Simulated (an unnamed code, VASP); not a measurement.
# SnTe2: VASP beside the unnamed code, part 2 of 2

One calculation is typed for both programs; each brings its own data sets. How far apart do they land? The cell is taken from a series of runs on this material, whose earlier steps may have relaxed, scaled, displaced or heated it; both programs get it as it stands.

VASP 6.6.1 and the unnamed code.

So far: The starting structure; VASP: zone-centre phonons, PBE.

## (3) the unnamed code: zone-centre phonons, PBE

Level of this step: the unnamed code beside VASP: Kohn-Sham DFT, plane waves, PBE (unnamed code).

The unnamed code runs on its PAW soft_1 files.

The same cell, functional, mesh and smearing now go to the unnamed code, which takes its cutoff from its data sets.

Contents of input.yaml:

```yaml
crystal:
  lattice:
    - [3.8021824467, 0.0, 0.0]
    - [-1.9010912234, 3.3915701864, 0.0]
    - [0.0, 0.0, 32.41096548]
  atoms:
    - { symbol: Sn, position: [0.3375502425, 0.6751004849, 0.3085375537] }
    - { symbol: Te, position: [0.6645582121, 0.3291164242, 0.3738505375] }
    - { symbol: Te, position: [0.6645582121, 0.3291164242, 0.2432245699] }
  periodic: [true, true, false]
kpoints:
  mp_grid: { grid: [12, 12, 1] }
hamiltonian:
  xc: pbe
  pseudopotentials: { kind: paw, paw: { folder: soft_1 } }
scf:
  occupations: { method: methfessel_paxton, width: 0.2 }
output:
  eigenvalues: true
phonons:
  method: dfpt
```

The run is started by

```sh
$ dft run input.yaml --threads 4 --pin off --max-ram 16384MiB --backend cpu --events-out ev --progress --plain --runs-dir out
```

Numbers of over 12 decimals in the logs are rounded to 6 here.

The log of the run:

```text
Warning: crystal.symmetry: narrowed to the stabiliser of the run's FFT grids — unitary ops 4 → 2. A phonons.method: dfpt run fills in the rows of the dynamical matrix that it does not solve by its symmetry operations, which is exact only for operations that map its FFT grids onto themselves: filled in by any other, the frequencies could depend on the order in which like atoms are typed, or, by more than the grids' own error, on where the crystal sits among the grids' points. Excluded: 2 operations. The run can therefore solve more perturbations, solve them on more k-points, or both, and cost more. [rest of the remark cut]
Engine: dft, aarch64-unknown-linux-gnu
Pseudopotentials: kind: paw
Pseudopotential: Sn, paw, valence charge 14, recommended cutoff 420 eV (normal), soft_1/Sn.paw
Pseudopotential: Te, paw, valence charge 16, recommended cutoff 420 eV (normal), soft_1/Te.paw
Functional definition: PBE
  parameter kappa = 0.804
  parameter beta = 0.066725
  exchange = pbe_x(kappa = kappa, mu = beta*pi^2/3)
  correlation = pbe_c(beta = beta)
Crystal: 3 atoms, lattice volume = 417.951 Å³
Basis set: ecut = 420 eV, 8185 PW (Γ), exchange–correlation on 54×54×450 points (8 copies of the dense FFT grid, shifted against one another)
Bands: 28, of which v1, the nominal top of the filled ones, is band 23 counted from 1 (22 counted from 0)
Symmetry: 4 space group operations
k-points: 43 of 144 (irreducible under 2 space group operations, time reversal used)
Non-local potential: Sn, projectors of the file, l = 0: 2, l = 1: 2, l = 2: 2, l = 3: 1
Non-local potential: Te, projectors of the file, l = 0: 2, l = 1: 2, l = 2: 2, l = 3: 1
PAW form: soft (Blöchl's): semilocal exchange-correlation on the pseudo side does not see the compensation charge
PAW one-centre angular grid: Sn, 590 points (default); XC on 64 Gauss nodes
PAW one-centre angular grid: Te, 590 points (default); XC on 64 Gauss nodes
Initial density: superposition of atomic densities (neutral atoms: chi_scale 0, normalization atom)
Initial wavefunctions: pseudopotential atomic-orbital guess
Functional: x = pbe(κ = 0.804, μ = 0.219515), c = pbe(β = 0.066725)
iter 1 solved again at ethr=4.94e-4 eV; its pass at ethr=3.10e-3 eV (dr2=2.27e-1 eV) is discarded
SCF iter   1: F=—  HF=-19984.114818 eV  |F-HF|=—  |Δ(HF+E_count)|=         —  Δρ=6.24e-3  dr2=2.30e-1  ethr=4.94e-4  ⟨swp⟩=2.0  Hψ=10185  notcnv=0
preconditioner: auto → LDOS  [metal: Δε(μ)=0.019 eV  Ē_g=8.021 eV  σ=0.200 eV  W_gap=0.08  n_scr=24 (ndim 8)  ℏωp=7.3 eV  f_vac=0.737  D(μ)=2.46/eV (n_scr^D=10)  β→1.0]
SCF iter   2: F=—  HF=-19984.063666 eV  |F-HF|=—  |Δ(HF+E_count)|=   5.12e-2  S|Δr|=    0.00e0  Δρ=2.22e-3  dr2=2.87e-2  ethr=4.94e-4  ⟨swp⟩=3.5  Hψ=2548  notcnv=0
SCF iter   3: F=—  HF=-19984.067720 eV  |F-HF|=—  |Δ(HF+E_count)|=   4.05e-3  S|Δr|=    0.00e0  Δρ=1.21e-3  dr2=1.16e-2  ethr=6.23e-5  ⟨swp⟩=2.4  Hψ=2434  notcnv=0
SCF iter   4: F=—  HF=-19984.064062 eV  |F-HF|=—  |Δ(HF+E_count)|=   3.66e-3  S|Δr|=    0.00e0  Δρ=1.88e-4  dr2=1.52e-4  ethr=2.52e-5  ⟨swp⟩=3.3  Hψ=2731  notcnv=0  defer=4
SCF iter   5: F=—  HF=-19984.064123 eV  |F-HF|=—  |Δ(HF+E_count)|=   6.06e-5  S|Δr|=    0.00e0  Δρ=3.79e-5  dr2=7.40e-6  ethr=3.29e-7  ⟨swp⟩=3.4  Hψ=2683  notcnv=0  defer=5
SCF iter   6: F=—  HF=-19984.064124 eV  |F-HF|=—  |Δ(HF+E_count)|=   1.34e-6  S|Δr|=    0.00e0  Δρ=1.09e-5  dr2=5.66e-7  ethr=1.61e-8  ⟨swp⟩=3.8  Hψ=2773  notcnv=0  defer=5
SCF iter   7: F=—  HF=-19984.064118 eV  |F-HF|=—  |Δ(HF+E_count)|=   6.52e-6  S|Δr|=    0.00e0  Δρ=2.54e-6  dr2=2.67e-8  ethr=1.23e-9  ⟨swp⟩=2.5  Hψ=2019  notcnv=0  defer=5
SCF iter   8: F=—  HF=-19984.064118 eV  |F-HF|=—  |Δ(HF+E_count)|=   1.10e-7  S|Δr|=    0.00e0  Δρ=6.42e-7  dr2=1.80e-9  ethr=5.80e-11  ⟨swp⟩=3.8  Hψ=2894  notcnv=0  defer=5
SCF iter   9: F=—  HF=-19984.064118 eV  |F-HF|=—  |Δ(HF+E_count)|=   4.21e-9  S|Δr|=    0.00e0  Δρ=2.09e-7  dr2=1.73e-10  ethr=3.91e-12  ⟨swp⟩=2.7  Hψ=1986  notcnv=0  defer=5
SCF iter  10: F=—  HF=-19984.064118 eV  |F-HF|=—  |Δ(HF+E_count)|=   1.46e-9  S|Δr|=    0.00e0  Δρ=4.62e-8  dr2=1.07e-11  ethr=1.00e-12  ⟨swp⟩=2.8  Hψ=2023  notcnv=0  defer=5
SCF iter  11: F=-19984.064118 eV  HF=-19984.064118 eV  |F-HF|=1.16e-10  |Δ(HF+E_count)|=  2.66e-10  S|Δr|=    0.00e0  Δρ=1.67e-8  dr2=8.94e-13  ethr=1.00e-12  ⟨swp⟩=15.7  Hψ=8564  notcnv=0
SCF 1 converged in 11 iterations: F = -19984.064118 eV  dr2 = 8.94e-13
  greatest PAW one-centre occupation: 0.998 electrons in one spin orbital (limit 2), on the Te atom at site 1 (counted from 0), in its partial waves of l = 2
DFPT response loops at Γ: preconditioner auto → none (partly filled bands, converged f_vac=0.740); β = 0.50; Broyden in place of MSR1
SCF converged after 11 iterations
Stability not checked: this state was not tested for a lower state beside it, because cold or Methfessel-Paxton smearing, or corrected tetrahedra, fill the levels in a way that the test cannot read (fill_not_monotonic; see scf.lower_state_search)
Free energy (F): -19984.064118 eV
Harris-Foulkes:  -19984.064118 eV  (|F-HF|=1.16e-10)
Internal energy: -19984.064737 eV  (E = F + TS)
E sigma→0 (E₀):  -19984.064273 eV
Entropy (-TS):   0.000620 eV (0.207 meV/atom)
Fermi energy:    -5.182820 eV
--- Per-component energies (eV) ---
  E_band       = -1251.552126
  E_kinetic    = 508.741757
  E_local      = -93208.953747  (includes V_loc(G=0)·N_el)
  E_nonlocal   = 275.115664
  E_hartree    = 46282.982789
  E_xc         = -369.212373
  E_vxc        = -281.750078  (∫ρ·V_xc dr)
  E_paw        = -13709.104098  (= ΣΔE_a)
  E_vpaw       = -1110.671809  (= ΣTr[D̂ρ^β])
  E_aug_tail   = 0.000466  (compensation charges beyond the density's cutoff)
  E_ewald      = 40236.364805
  E_smearing   = 0.000620  (= −TS)
  E_closure    = 0.000000  (closes the sum)
  Σ components = -19984.064118   (vs F -19984.064118, Δ=0.00e0)
--- Band table (eV; the first three rows and the last of 43) ---
  k-point 0: bands = [... 19 lower, -4.7860, -4.4979, -4.4666, -4.2206, -4.0210, -1.2024 (-1.2024°), -1.1975 (-1.1976°), -1.0390, ... 1 higher]
  k-point 1: bands = [... 19 lower, -5.6400, -4.7689, -4.6573, -4.1070, -4.0458, -1.5580 (-1.5580°), -0.9375 (-0.9375°), -0.9038, ... 1 higher]
  k-point 2: bands = [... 19 lower, -6.8090, -5.8208, -5.0276, -4.3252, -3.9748, -2.1881, -0.7829 (-0.7829°), -0.5375, ... 1 higher]
  k-point 42: bands = [... 19 lower, -8.2741, -8.1670, -6.7322, -5.8886, -5.2137, -3.3064, -1.1948, -1.0783, ... 1 higher]
  ° read free of the cell's end (the report's vacuum.weakly_bound_levels)
--- Phonons (Γ-DFPT): 9 representative perturbations + reference, on 43 of 144 k-points (Σ response iterations 34) ---
  ASR residual: 2.404e-4 → 0.000e0 eV/Å²; symmetrization residual: 5.865e-5 eV/Å²
  The last average, over the group as it would stand without the narrowing to the FFT grids, took up to 2.408e-5 eV/Å² of the zone centre's force constants
  ASR residual per site (eV/Å²): 2.40e-4 4.40e-5 2.80e-5
  Γ frequencies (cm⁻¹): 0.00 0.00 0.00 48.05 51.91 83.44 85.06 87.77 95.57
  non-analytic LO–TO correction: not included (Born effective charges unavailable; polar crystals: no LO–TO splitting at Γ)
```

Elapsed: 2.5 min, on 4 threads of Arm Neoverse V1, shared host; peak memory 1.9 GiB.

## (4) Differences

Known differences besides the potentials themselves: the unnamed code cuts the interaction across the vacuum, VASP repeats the sheet with a dipole correction (LDIPOL); the data sets hold 46 valence electrons in the unnamed code (on its PAW soft_1 files) and 26 in VASP; the cutoff is 420 eV in the unnamed code and 500 eV in VASP. Total energies have different zeros and are not compared.

Both answers:

```
                              quantity  unnamed  VASP  difference
frequency 1 of the sorted lists (cm⁻¹)     0.0  -63.6       +63.6
```

That frequency is where the two lists differ most. Here are all the zone-centre modes by rising frequency (cm⁻¹; imaginary ones negative). Three are rigid translations and should lie at zero:

```
program                                                  modes
 unnamed     0.0, 0.0, 0.0, 48.0, 51.9, 83.4, 85.1, 87.8, 95.6
   VASP  -63.6, -0.4, -0.2, 48.3, 52.1, 84.2, 85.6, 89.1, 89.1
```

Not compared: the zone-centre modes one by one (VASP has an acoustic mode far from zero). Where the cell holds vacuum, a pressure given here is an average over it and none of the material.

## (5) Results

```json
{
  "difference in frequency 1 of the sorted lists (zone-centre phonons, PBE)": "64 cm⁻¹"
}
```

**Reading.** The difference in frequency 1 of the sorted lists is 64 cm⁻¹ (zone-centre phonons, PBE). The data sets hold unlike numbers of valence electrons (46 in the unnamed code and 26 in VASP), so part of the differences may come from the potentials. What causes the difference of the zone-centre phonons, PBE pair stays open here. Such differences can come from data sets, numerical settings and the points named under the comparisons, not from the functional's error against experiment.

## A fault in the set-up: the dipole correction in a response run

This part doesn't show the input or log of the run discussed here.

The input of VASP's phonon run of SnTe2 at PBE combines linear response (IBRION = 8) with the dipole correction (LDIPOL). VASP doesn't warn of that, but in this version the combination can spoil the modes that move atoms along the normal. The modes show it: a free slab can be moved in any direction at no cost, so three of them must be zero, yet only two lie within 10 cm⁻¹ of zero.

The rerun leaves the dipole correction out. Changes to INCAR:

```diff
-LDIPOL = .TRUE.
-IDIPOL = 3
-DIPOL = 0.5 0.5 0.309
-LVHAR = .TRUE.
-KPAR = 2
+KPAR = 8
```

KPAR shares the k points among the ranks. Before and after:

| run | LDIPOL |
| --- | --- |
| first run | on |
| rerun | off |
| finite displacements | on |

The modes in cm⁻¹, with imaginary ones negative and each column sorted, so that a row need not be the same vibration throughout:

| no. | first run | rerun | finite displacements | unnamed code, unchanged |
| --- | --- | --- | --- | --- |
| 1 | -63.6 | -0.4 | -0.3 | 0.0 |
| 2 | -0.4 | -0.3 | -0.3 | 0.0 |
| 3 | -0.2 | -0.2 | -0.2 | 0.0 |
| 4 | 48.3 | 48.3 | 48.1 | 48.0 |
| 5 | 52.1 | 52.1 | 51.9 | 51.9 |
| 6 | 84.2 | 84.2 | 84.1 | 83.4 |
| 7 | 85.6 | 85.4 | 85.4 | 85.1 |
| 8 | 89.1 | 88.0 | 88.0 | 87.8 |
| 9 | 89.1 | 96.6 | 96.5 | 95.6 |

Finite displacements (IBRION = 6) are an independent check, and do work with the dipole correction. Row by row, the rerun and that check differ by at most 0.3 cm⁻¹. The first run was on 2 MPI ranks of AMD EPYC 9R45 (Zen 5), shared host. The new runs used another build of VASP 6.6.1, on 8 MPI ranks of AMD EPYC (Zen 3) in a virtual machine, shared host.

Row by row, the first run and the rerun differ most at no. 1 (-63.6 against -0.4 cm⁻¹) and no. 9 (89.1 against 96.6 cm⁻¹). Row by row, the rerun and the unnamed code differ by at most 1.1 cm⁻¹. The new values replace the first ones. The other numbers above are still those of the first settings.

[Lines on the potential files, build, host, timing and source positions are cut from VASP's logs without a mark.]

[Logs are printed without paths, hosts, clocks, repeated set-up lines and the standing remarks that a program may print on its own settings, such as how far it seeks lower states.]

[Hosts, paths, dates, database ids (printed as entryN), source tags and the programs' standing remarks are cut or masked in the printed files.]

[VASP runs that did not converge can be left out without a line of their own.]
